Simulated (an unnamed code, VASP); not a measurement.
# TiO2 (Anatase): VASP beside the unnamed code, part 2 of 2

One calculation is typed for both programs; each brings its own data sets. How far apart do they land? The cell is taken from a series of runs on this material, whose earlier steps may have relaxed, scaled, displaced or heated it; both programs get it as it stands.

VASP 6.6.1 and the unnamed code.

So far: The structure; VASP: G0W0 gap, LDA.

## 3. The unnamed code: G0W0 gap, LDA

Level of this step: the unnamed code beside VASP: G0W0 on Kohn-Sham DFT, plane waves, LDA (unnamed code).

The unnamed code runs on its default PAW (the set named soft_2) files.

The same cell, functional (in two slightly different forms) and mesh now go to the unnamed code, which takes its cutoff from its data sets.

The input, input.yaml:

```yaml
crystal:
  lattice:
    - [-1.8921, 1.8921, 4.7573]
    - [1.8921, -1.8921, 4.7573]
    - [1.8921, 1.8921, -4.7573]
  atoms:
    - { symbol: Ti, position: [0.0, 0.0, 0.0] }
    - { symbol: Ti, position: [0.75, 0.25, 0.5] }
    - { symbol: O, position: [0.2081, 0.2081, 0.0] }
    - { symbol: O, position: [0.9581, 0.4581, 0.5] }
    - { symbol: O, position: [0.5419, 0.0419, 0.5] }
    - { symbol: O, position: [0.7919, 0.7919, 0.0] }
kpoints:
  mp_grid: { grid: [6, 6, 6] }
hamiltonian:
  xc: lda
scf:
  occupations: { method: fixed }
gw:
  n_empty_bands: 539
  ecut_chi: 230.0
  qp_bands: [v2, c2]
  qp_kpoints: band_edges
  screening: { model: contour_deformation }
```

Command:

```
$ dft run input.yaml --threads 3 --pin off --max-ram 64512MiB --backend cuda --devices 1 --max-vram 24GiB --events-out ev --progress --plain --runs-dir out
```

Numbers of over 12 decimals in the logs are rounded to 6 here.

The program printed:

```text
GPUs: using 1 of 1 available (devices: 1).
Engine: dft, x86_64-unknown-linux-gnu
Pseudopotentials: kind: paw
Pseudopotential: Ti, paw, valence charge 12, recommended cutoff 420 eV (normal), Ti.paw
Pseudopotential: O, paw, valence charge 6, recommended cutoff 420 eV (normal), O.paw
Functional definition: SPW92
  exchange = slater_x
  correlation = pw_c
device memory: the entry about to start is reckoned to put 1.2 GiB on a device that reports 72.2 GiB free (of which the cap on the GPU budget leaves the run 24.0 GiB)
GPU FFT provider: cuFFT
GPU libraries: cuBLAS 13.8.2, cuFFT 12.4.0, cuSOLVER 12.3.4
Crystal: 6 atoms, lattice volume = 68.125 Å³
Basis set: ecut = 420 eV, 1315 PW (Γ)
Bands: 30, of which v1, the nominal top of the filled ones, is band 24 counted from 1 (23 counted from 0)
Symmetry: 16 space group operations
Space group: I41/amd (ITA 141), of the structure as read, at distance tolerance 4.1e-5 Å
k-points: 30 of 216
Non-local potential: Ti, projectors of the file, l = 0: 3, l = 1: 2, l = 2: 3, l = 3: 1
Non-local potential: O, projectors of the file, l = 0: 2, l = 1: 2, l = 2: 1
PAW form: soft (Blöchl's): semilocal exchange-correlation on the pseudo side does not see the compensation charge
PAW frozen core: Ti, regenerated for the run's functional, and the local potential with it (the file was generated under x = pbe(κ = 0.804, μ = 0.219515), c = pbe(β = 0.066725))
PAW frozen core: O, regenerated for the run's functional, and the local potential with it (the file was generated under x = pbe(κ = 0.804, μ = 0.219515), c = pbe(β = 0.066725))
PAW one-centre angular grid: Ti, 590 points (default); XC on 64 Gauss nodes
PAW one-centre angular grid: O, 110 points (default); XC on 64 Gauss nodes
Initial density: superposition of atomic densities (neutral atoms: chi_scale 0, normalization atom), corrected by the library's trained network
Initial wavefunctions: pseudopotential atomic-orbital guess
GPU buffer pool allocated for 64000 grid points (all kernels)
GPU transforms: local potential and band sums: pruned to the plane-wave sphere, on 40×40×40
Functional: x = slater, c = lda
SCF iter   1: F=—  HF=-7130.473413 eV  |F-HF|=—  |Δ(HF+E_count)|=         —  Δρ=1.96e-2  dr2=2.34e-1  ethr=1.77e-3  ⟨swp⟩=4.1  Hψ=3414  notcnv=0  defer=75
preconditioner: auto → none  [insulator: Δε(μ)=1.847 eV  Ē_g=9.413 eV  n_scr=14 (ndim 8)  ℏωp=25.4 eV  f_vac=0.102  ε∞_Penn≈8.3]
SCF iter   2: F=—  HF=-7130.493923 eV  |F-HF|=—  |Δ(HF+E_count)|=   2.05e-2  Δρ=2.40e-2  dr2=3.68e-1  ethr=4.89e-4  ⟨swp⟩=2.0  Hψ=1694  notcnv=0  defer=99
SCF iter   3: F=—  HF=-7130.422903 eV  |F-HF|=—  |Δ(HF+E_count)|=   7.10e-2  Δρ=3.82e-3  dr2=5.52e-3  ethr=4.89e-4  ⟨swp⟩=2.0  Hψ=1284  notcnv=0  defer=98
SCF iter   4: F=—  HF=-7130.421508 eV  |F-HF|=—  |Δ(HF+E_count)|=   1.39e-3  Δρ=8.91e-4  dr2=2.06e-4  ethr=1.15e-5  ⟨swp⟩=2.1  Hψ=1563  notcnv=0  defer=119
SCF iter   5: F=—  HF=-7130.421478 eV  |F-HF|=—  |Δ(HF+E_count)|=   2.98e-5  Δρ=3.24e-4  dr2=8.35e-5  ethr=4.30e-7  ⟨swp⟩=2.2  Hψ=1383  notcnv=0  defer=120
SCF iter   6: F=—  HF=-7130.421459 eV  |F-HF|=—  |Δ(HF+E_count)|=   1.92e-5  Δρ=6.07e-5  dr2=2.63e-6  ethr=1.74e-7  ⟨swp⟩=2.1  Hψ=1184  notcnv=0  defer=68
SCF iter   7: F=-7130.421459 eV  HF=-7130.421459 eV  |F-HF|=6.07e-9  |Δ(HF+E_count)|=   5.32e-7  Δρ=4.29e-6  dr2=8.68e-9  ethr=2.08e-10  ⟨swp⟩=7.5  Hψ=3587  notcnv=0
SCF 1 converged in 7 iterations: F = -7130.421459 eV  dr2 = 8.68e-9
  greatest PAW one-centre occupation: 0.999 electrons in one spin orbital (limit 2), on the Ti atom at site 1 (counted from 0), in its partial waves of l = 0
device memory: the entry about to start is reckoned to put 1.3 GiB (of the 1.4 GiB reckoned in all, the device holds 0.1 GiB already) on a device that reports 72.3 GiB free (of which the cap on the GPU budget leaves the run 23.9 GiB)
NSCF: frozen V_eff on 30 k-points, pencils in batches of 32, up to order 120
the band table was solved once the SCF had ended and its energy, with any forces and stress, was formed, with the checks that follow a solve (3597 applications of the Hamiltonian). They found nothing against the state; the energy, forces and stress were not computed again (output.eigenvalues in the input reference)
device memory: the entry about to start is reckoned to put 4.5 GiB on a device that reports 72.4 GiB free (of which the cap on the GPU budget leaves the run 24.0 GiB)
NSCF: frozen V_eff on 30 k-points
G₀W₀ screening: q 1/30
[... further progress lines ...]
device memory: the entry about to start is reckoned to put 0.6 GiB on a device that reports 59.6 GiB free (of which the cap on the GPU budget leaves the run 24.0 GiB)
NSCF: frozen V_eff on 1 k-points
device memory: the entry about to start is reckoned to put 0.6 GiB on a device that reports 59.6 GiB free (of which the cap on the GPU budget leaves the run 24.0 GiB)
NSCF: frozen V_eff on 1 k-points
[...]
--- G₀W₀: contour deformation, 7 samples at zero and on the imaginary axis and 1 off it, 216 q-points, 539 empty bands' worth ---
  eigenvalues of the whole cell's RPA ε∞ on this k-mesh (on a slab, of 1 + 4πα/V) = 6.1977, 6.7731, 6.7731; static W/v taken at q = 0 is 0.150728
  bands read: the sum over 563 bands ends inside a degenerate multiplet in 5 slots, whose members it reads at an even weight; the widest, k=3: bands 563 to 564 (counted from 1) at 1/2 each
  gw.qp_kpoints: band_edges: 23 of 30 stored k-points solved, in 1 pass; an edge of the gap read off the rows below is read off those points alone
    valence top: of the k-points left out ik 23 came nearest to being solved in a further pass, in band 24 (counted from 1, as in the quasiparticle table): it holds the edge there only if its correction is more favourable than any solved in that band by at least 0.467 eV; those differ by 0.073 eV
    conduction bottom: of the k-points left out ik 27 came nearest to being solved in a further pass, in band 25 (counted from 1, as in the quasiparticle table): it holds the edge there only if its correction is more favourable than any solved in that band by at least 0.842 eV; those differ by 0.159 eV
    ik  band        ε_KS         Σx   Σc(E_QP)       V_xc       Z   E_QP_lin       E_QP  E_QP is
     0    23      6.4731   -25.1787     4.3518   -20.4363  0.6959     6.0790     6.0825  root
     0    24      6.4731   -25.1787     4.3518   -20.4363  0.6959     6.0790     6.0825  root
     0    25      8.9714   -13.0579    -6.7618   -21.1106  0.7291    10.2957    10.2622  root
     0    26      9.7405   -13.4417    -7.6710   -22.4698  0.7076    11.1454    11.0976  root
     1    23      6.2956   -25.7962     4.3459   -21.0218  0.7064     5.8632     5.8672  root
     1    24      6.6883   -25.6270     4.3028   -20.9204  0.7035     6.2810     6.2845  root
     1    25      9.8376   -13.3468    -7.7154   -22.4222  0.7079    11.2458    11.1976  root
     1    26      9.9495   -14.3148    -6.6924   -22.2051  0.7078    11.1820    11.1474  root
     2    23      6.3542   -25.2101     4.3067   -20.5177  0.6987     5.9651     5.9686  root
     2    24      6.8424   -25.5633     4.2848   -20.9067  0.7004     6.4677     6.4706  root
     2    25      9.9549   -13.6205    -7.6931   -22.6842  0.7073    11.3745    11.3255  root
     2    26     10.2383   -14.7682    -7.1323   -23.2015  0.7051    11.5828    11.5393  root
     3    23      6.9106   -25.6873     4.2593   -21.0551  0.7032     6.5347     6.5376  root
     3    24      6.9106   -25.6873     4.2593   -21.0551  0.7032     6.5347     6.5376  root
     3    25     10.2458   -13.8831    -7.8029   -23.0361  0.7001    11.6472    11.5959  root
     3    26     10.2458   -13.8831    -7.8029   -23.0361  0.7001    11.6472    11.5959  root
     4    23      6.2139   -25.9847     3.8518   -21.7893  0.7139     5.8680     5.8703  root
     4    24      6.4846   -25.5521     4.2974   -20.8441  0.7041     6.0703     6.0740  root
     4    25      9.5545   -14.0809    -6.5399   -21.8324  0.7163    10.7979    10.7661  root
     4    26      9.8530   -13.4824    -7.6335   -22.4526  0.7063    11.2368    11.1898  root
     5    23      6.2934   -25.8420     4.3292   -21.0638  0.7104     5.8401     5.8443  root
     5    24      6.5314   -25.0957     4.2550   -20.4669  0.6977     6.1544     6.1576  root
     5    25      9.9239   -13.5005    -7.6895   -22.5523  0.7078    11.3345    11.2861  root
     5    26     10.1300   -14.2372    -7.3627   -22.9375  0.7085    11.5131    11.4675  root
[...]
28    23      6.3087   -25.0441     4.1933   -20.4774  0.6995     5.9321     5.9353  root
    28    24      6.3087   -25.0441     4.1933   -20.4774  0.6995     5.9321     5.9353  root
    28    25      9.8509   -13.8900    -7.0907   -22.2537  0.7108    11.1635    11.1240  root
    28    26      9.8509   -13.8900    -7.0907   -22.2537  0.7108    11.1635    11.1240  root
    29    23      6.8278   -26.0521     4.1661   -21.5018  0.7092     6.4407     6.4436  root
    29    24      6.8278   -26.0521     4.1661   -21.5018  0.7092     6.4407     6.4436  root
    29    25      9.3418   -13.2121    -7.1940   -21.7319  0.7194    10.7078    10.6676  root
    29    26      9.3418   -13.2121    -7.1940   -21.7319  0.7194    10.7078    10.6676  root
```

Wall time 72 s (1 × NVIDIA H100 80GB HBM3 (shared by up to 3 runs) with 3 threads of AMD EPYC 7R13 (Zen 3), shared host); peak memory 2.9 GiB.

## 4. Comparison

Known differences besides the potentials themselves: the two LDA forms differ slightly; fixed occupations in the unnamed code, narrow Gaussian smearing in VASP; the cutoff is 420 eV in the unnamed code and 440 eV in VASP; VASP's log shows a relativistic correction to its local exchange, the unnamed code's none; the unnamed code integrates over frequency by contour deformation, VASP on a grid of NOMEGA points; the unnamed code's G0W0 levels solve the quasiparticle equation, VASP's are linearised. Total energies have different zeros and are not compared.

Compared:

| quantity | unnamed code | VASP | difference |
| --- | --- | --- | --- |
| G0W0 gap on the mesh (eV) | 3.72 | 3.75 | -0.02 |
| Kohn-Sham gap under it (eV) | 2.06 | 2.05 | +0.01 |

## 5. Summary of results

```
difference in G0W0 gap on the mesh (G0W0 gap, LDA) : -0.024 eV
```

In words: The difference in G0W0 gap on the mesh is -0.024 eV (G0W0 gap, LDA). Such differences can come from data sets, numerical settings and the points named under the comparisons, not from the functional's error against experiment.

## Going back to the frequency grid

The run discussed here is shown in an earlier part, not in this one.

One setting of VASP's G0W0 run needs a second look, although the log doesn't warn of it: the frequency grid. With NOMEGA = 64 and the range left to VASP, the grid reaches 400 eV, and near 10 eV its points lie 0.81 eV apart. Unless CSHIFT is set, fewer frequencies also mean a wider broadening of the response, and a wide broadening shifts the quasiparticle levels.

The cure is more frequencies, with the end of the grid's dense part (OMEGAMAX) set by hand. CSHIFT is fixed as well, or the broadening would change with every grid. After a fresh ground state and empty bands, the GW step runs with these changes:

```diff
-NOMEGA = 64
+NOMEGA = 384
+MAXMEM = 1400
+OMEGAMAX = 30
+CSHIFT = 0.2
```

MAXMEM only caps each rank's memory. All runs of the test:

| run | NOMEGA | OMEGAMAX (eV) | CSHIFT (eV) | spacing near 10 eV (eV) | gap (eV) |
| --- | --- | --- | --- | --- | --- |
| first run | 64 | default | default | 0.81 | 3.749 |
| the same again | 64 | default | default | 0.81 | 3.748 |
| test | 192 | 30 | 0.4 | 0.31 | 3.657 |
| test | 192 | 30 | 0.2 | 0.31 | 3.647 |
| rerun | 384 | 30 | 0.2 | 0.15 | 3.633 |

Doubling the grid from 192 to 384 points moves the gap by 14 meV. Halving the broadening from 0.4 to 0.2 eV moves it by 10 meV. So the frequency integration is now good to about 0.03 eV. The first run was on 16 MPI ranks of AMD EPYC 9R45 (Zen 5), shared host. The new runs used another build of VASP 6.6.1, on 32 MPI ranks of AMD EPYC (Zen 4) in a virtual machine, shared host.

The quasiparticle gap on this mesh is 3.63 eV, not 3.75 eV: the first grid put it 0.12 eV (3 %) too high. The GW correction to the starting gap is +1.58 eV in place of +1.70 eV. Anything else that rests on VASP's first quasiparticle levels still carries the first grid's error. Convergence in the bands, the response cutoff and the k mesh is a separate matter, which this test doesn't settle.

Beside the unnamed code, whose run is unchanged:

| quantity (eV) | unnamed code | VASP, first | VASP, rerun | difference, first | difference, rerun |
| --- | --- | --- | --- | --- | --- |
| G0W0 gap | 3.72 | 3.75 | 3.63 | -0.02 | +0.09 |

The two programs' G0W0 gaps were 0.02 eV apart, and now are 0.09 eV apart. The difference has changed sign.

[Lines on the potential files, build, host, timing and source positions are cut from VASP's logs without a mark.]

[Logs are printed without paths, hosts, clocks, repeated set-up lines and the standing remarks that a program may print on its own settings, such as how far it seeks lower states.]

[Hosts, paths, dates, database ids (printed as entryN), source tags and the programs' standing remarks are cut or masked in the printed files.]
